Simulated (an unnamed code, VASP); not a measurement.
# ZrSeS in two plane-wave programs

One calculation is typed for both programs; each brings its own data sets. How far apart do they land? The cell is taken from a series of runs on this material, whose earlier steps may have relaxed, scaled, displaced or heated it; both programs get it as it stands.

Calculated with the unnamed code; plane waves, with VASP 6.6.1 beside it; PBEsol.

**1. The structure**

The cell holds 3 atoms: 1 Zr, 1 S and 1 Se. Cell: a = 3.796 Å, b = 3.796 Å, c = 30.000 Å, α = 90.0°, β = 90.0°, γ = 120.0°. Vacuum lies along c.

**2. The unnamed code: zone-centre phonons, PBEsol, pair 1**

The unnamed code runs on its PAW soft_1 files.

Second derivatives magnify differences that forces hide, and they need a tight electronic threshold.

Input file input.yaml:

```yaml
crystal:
  lattice:
    - [3.7958941755, 0.0, 0.0]
    - [-1.8979470878, 3.2873407861, 0.0]
    - [0.0, 0.0, 30.0]
  atoms:
    - { symbol: Zr, position: [0.0, 0.0, 0.3350367543] }
    - { symbol: S, position: [0.3333333333, 0.6666666667, 0.3794306741] }
    - { symbol: Se, position: [0.6666666667, 0.3333333333, 0.2821992384] }
  periodic: [true, true, false]
kpoints:
  mp_grid: { grid: [12, 12, 1] }
hamiltonian:
  xc: pbesol
  pseudopotentials: { kind: paw, paw: { folder: soft_1 }, xc_functional: pbe }
scf:
  occupations: { method: fixed }
output:
  eigenvalues: true
phonons:
  method: dfpt
```

Started as:

```console
> dft run input.yaml --threads 4 --pin off --max-ram 16384MiB --backend cpu --events-out ev --progress --plain --runs-dir out
```

Numbers of over 12 decimals in the logs are rounded to 6 here.

Output:

```text
Engine: dft, aarch64-unknown-linux-gnu
Pseudopotentials: kind: paw
Pseudopotential: Zr, paw, valence charge 12, recommended cutoff 420 eV (normal), soft_1/Zr.paw
Pseudopotential: S, paw, valence charge 6, recommended cutoff 420 eV (normal), soft_1/S.paw
Pseudopotential: Se, paw, valence charge 16, recommended cutoff 420 eV (normal), soft_1/Se.paw
Functional definition: PBEsol
  exchange = pbesol_x
  correlation = pbesol_c
Crystal: 3 atoms, lattice volume = 374.352 Å³
Basis set: ecut = 420 eV, 7301 PW (Γ), exchange–correlation on 54×54×432 points (8 copies of the dense FFT grid, shifted against one another)
Bands: 21, of which v1, the nominal top of the filled ones, is band 17 counted from 1 (16 counted from 0)
Symmetry: 6 space group operations
k-points: 43 of 144 (irreducible under 2 space group operations, time reversal used)
Non-local potential: Zr, projectors of the file, l = 0: 3, l = 1: 2, l = 2: 2, l = 3: 1
Non-local potential: S, projectors of the file, l = 0: 2, l = 1: 2, l = 2: 1
Non-local potential: Se, projectors of the file, l = 0: 2, l = 1: 2, l = 2: 3, l = 3: 1
PAW form: soft (Blöchl's): semilocal exchange-correlation on the pseudo side does not see the compensation charge
PAW frozen core: Zr, regenerated for the run's functional, and the local potential with it (the file was generated under x = pbe(κ = 0.804, μ = 0.219515), c = pbe(β = 0.066725))
PAW frozen core: S, regenerated for the run's functional, and the local potential with it (the file was generated under x = pbe(κ = 0.804, μ = 0.219515), c = pbe(β = 0.066725))
PAW frozen core: Se, regenerated for the run's functional, and the local potential with it (the file was generated under x = pbe(κ = 0.804, μ = 0.219515), c = pbe(β = 0.066725))
PAW one-centre angular grid: Zr, 590 points (default); XC on 64 Gauss nodes
PAW one-centre angular grid: S, 110 points (default); XC on 64 Gauss nodes
PAW one-centre angular grid: Se, 590 points (default); XC on 64 Gauss nodes
Initial density: superposition of atomic densities (neutral atoms: chi_scale 0, normalization atom)
Initial wavefunctions: pseudopotential atomic-orbital guess
Functional: x = pbesol(κ = 0.804, μ = 0.123457), c = pbesol(β = 0.046)
SCF iter   1: F=—  HF=-10442.751786 eV  |F-HF|=—  |Δ(HF+E_count)|=         —  Δρ=1.95e-2  dr2=2.32e0  ethr=3.10e-3  ⟨swp⟩=6.9  Hψ=5073  notcnv=0  defer=83
preconditioner: auto → none  [insulator: Δε(μ)=1.679 eV  Ē_g=8.174 eV  n_scr=16 (ndim 8)  ℏωp=7.7 eV  f_vac=0.768  ε∞_Penn≈1.9]
SCF iter   2: F=—  HF=-10442.197547 eV  |F-HF|=—  |Δ(HF+E_count)|=   5.54e-1  Δρ=1.07e-2  dr2=8.08e-1  ethr=3.10e-3  ⟨swp⟩=5.0  Hψ=2726  notcnv=0  defer=69
SCF iter   3: F=—  HF=-10442.110729 eV  |F-HF|=—  |Δ(HF+E_count)|=   8.68e-2  Δρ=6.07e-3  dr2=3.97e-1  ethr=2.38e-3  ⟨swp⟩=4.4  Hψ=1836  notcnv=0  defer=86
SCF iter   4: F=—  HF=-10442.062414 eV  |F-HF|=—  |Δ(HF+E_count)|=   4.83e-2  Δρ=3.32e-3  dr2=1.25e-1  ethr=1.17e-3  ⟨swp⟩=2.9  Hψ=1503  notcnv=0  defer=86
SCF iter   5: F=—  HF=-10442.052461 eV  |F-HF|=—  |Δ(HF+E_count)|=   9.95e-3  Δρ=2.11e-3  dr2=4.86e-2  ethr=3.67e-4  ⟨swp⟩=4.0  Hψ=1510  notcnv=0  defer=86
SCF iter   6: F=—  HF=-10442.049278 eV  |F-HF|=—  |Δ(HF+E_count)|=   3.18e-3  Δρ=1.20e-3  dr2=1.46e-2  ethr=1.43e-4  ⟨swp⟩=2.0  Hψ=1235  notcnv=0  defer=86
SCF iter   7: F=—  HF=-10442.048147 eV  |F-HF|=—  |Δ(HF+E_count)|=   1.13e-3  Δρ=3.75e-4  dr2=1.14e-3  ethr=4.31e-5  ⟨swp⟩=3.1  Hψ=1299  notcnv=0  defer=86
SCF iter   8: F=—  HF=-10442.048122 eV  |F-HF|=—  |Δ(HF+E_count)|=   2.46e-5  Δρ=7.01e-5  dr2=3.29e-5  ethr=3.34e-6  ⟨swp⟩=2.8  Hψ=1633  notcnv=0  defer=86
SCF iter   9: F=—  HF=-10442.048124 eV  |F-HF|=—  |Δ(HF+E_count)|=   1.36e-6  Δρ=1.38e-5  dr2=1.27e-6  ethr=9.67e-8  ⟨swp⟩=3.1  Hψ=1735  notcnv=0  defer=85
SCF iter  10: F=—  HF=-10442.048200 eV  |F-HF|=—  |Δ(HF+E_count)|=   7.62e-5  Δρ=3.85e-6  dr2=4.28e-8  ethr=3.73e-9  ⟨swp⟩=3.3  Hψ=1950  notcnv=0  defer=83
SCF iter  11: F=—  HF=-10442.048200 eV  |F-HF|=—  |Δ(HF+E_count)|=  7.66e-10  Δρ=7.91e-7  dr2=4.22e-9  ethr=1.26e-10  ⟨swp⟩=3.2  Hψ=1866  notcnv=0  defer=83
SCF iter  12: F=—  HF=-10442.048200 eV  |F-HF|=—  |Δ(HF+E_count)|=   1.01e-9  Δρ=1.84e-7  dr2=1.73e-10  ethr=1.24e-11  ⟨swp⟩=3.8  Hψ=1878  notcnv=0  defer=81
SCF iter  13: F=-10442.048200 eV  HF=-10442.048200 eV  |F-HF|=6.18e-11  |Δ(HF+E_count)|=  2.55e-11  Δρ=8.37e-8  dr2=9.68e-11  ethr=1.00e-12  ⟨swp⟩=19.5  Hψ=8523  notcnv=0
SCF 1 converged in 13 iterations: F = -10442.048200 eV  dr2 = 9.68e-11
  greatest PAW one-centre occupation: 1.000 electrons in one spin orbital (limit 2), on the Se atom at site 2 (counted from 0), in its partial waves of l = 2
DFPT response loops at Γ: preconditioner auto → none (the input reference at scf.mixing.eps_inf says where Resta's filter doesn't serve); β = 0.50; Broyden in place of MSR1
SCF converged after 13 iterations
Free energy (F): -10442.048200 eV
Harris-Foulkes:  -10442.048200 eV  (|F-HF|=6.18e-11)
Internal energy: -10442.048200 eV  (E = F + TS)
E sigma→0 (E₀):  -10442.048200 eV
Fermi energy:    -6.016864 eV
--- Per-component energies (eV) ---
  E_band       = -1005.827612
  E_kinetic    = 530.373608
  E_local      = -54707.158472  (includes V_loc(G=0)·N_el)
  E_nonlocal   = -243.885734
  E_hartree    = 27031.635493
  E_xc         = -325.911086
  E_vxc        = -354.723829  (∫ρ·V_xc dr)
  E_paw        = -5587.852783  (= ΣΔE_a)
  E_vpaw       = -293.703259  (= ΣTr[D̂ρ^β])
  E_aug_tail   = -0.000400  (compensation charges beyond the density's cutoff)
  E_ewald      = 22859.515053
  E_core_change = 1.236122  (= ΣΔE_core)
  E_smearing   = -0.000000  (= −TS)
  E_closure    = -0.000000  (closes the sum)
  Σ components = -10442.048200   (vs F -10442.048200, Δ=0.00e0)
--- Band table (eV; the first three rows and the last of 43) ---
  k-point 0: bands = [... 13 lower, -8.9387, -6.9157, -6.0169, -6.0169, -4.7573, -4.7573, -3.7654, -1.1090]
  k-point 1: bands = [... 13 lower, -8.8996, -6.7988, -6.5012, -6.2465, -4.6634, -4.4910, -3.6324, -1.5475]
  k-point 2: bands = [... 13 lower, -8.8015, -7.4889, -6.6296, -6.5150, -4.6966, -4.0200, -3.3854, -1.9930]
  k-point 42: bands = [... 13 lower, -8.7658, -8.1620, -8.0038, -7.2038, -4.2097, -3.5880, -3.1848, -1.7411]
--- Phonons (Γ-DFPT): 6 representative perturbations + reference, on 43 of 144 k-points (Σ response iterations 30) ---
  k mesh reduced under 2 symmetry operations, with k and −k counted as one. Each operation leaves every solved perturbation unchanged. A smaller set is not used because it would not reduce the number of displacements times k-points to solve
  ASR residual: 1.856e-4 → 0.000e0 eV/Å²; symmetrization residual: 9.688e-6 eV/Å²
  ASR residual per site (eV/Å²): 3.28e-5 1.86e-4 8.85e-5
  Γ frequencies (cm⁻¹): 0.00 0.00 0.00 114.22 114.22 216.22 217.41 217.41 298.31
  non-analytic LO–TO correction: not included (Born effective charges unavailable; polar crystals: no LO–TO splitting at Γ)
```

Wall time 90 s (4 threads of Arm Neoverse V1, shared host); peak memory 1.6 GiB.

(Continued in part 2 of 3.)

[Lines on the potential files, build, host, timing and source positions are cut from VASP's logs without a mark.]

[Logs are printed without paths, hosts, clocks, repeated set-up lines and the standing remarks that a program may print on its own settings, such as how far it seeks lower states.]

[Hosts, paths, dates, database ids (printed as entryN), source tags and the programs' standing remarks are cut or masked in the printed files.]

[VASP runs that did not converge can be left out without a line of their own.]
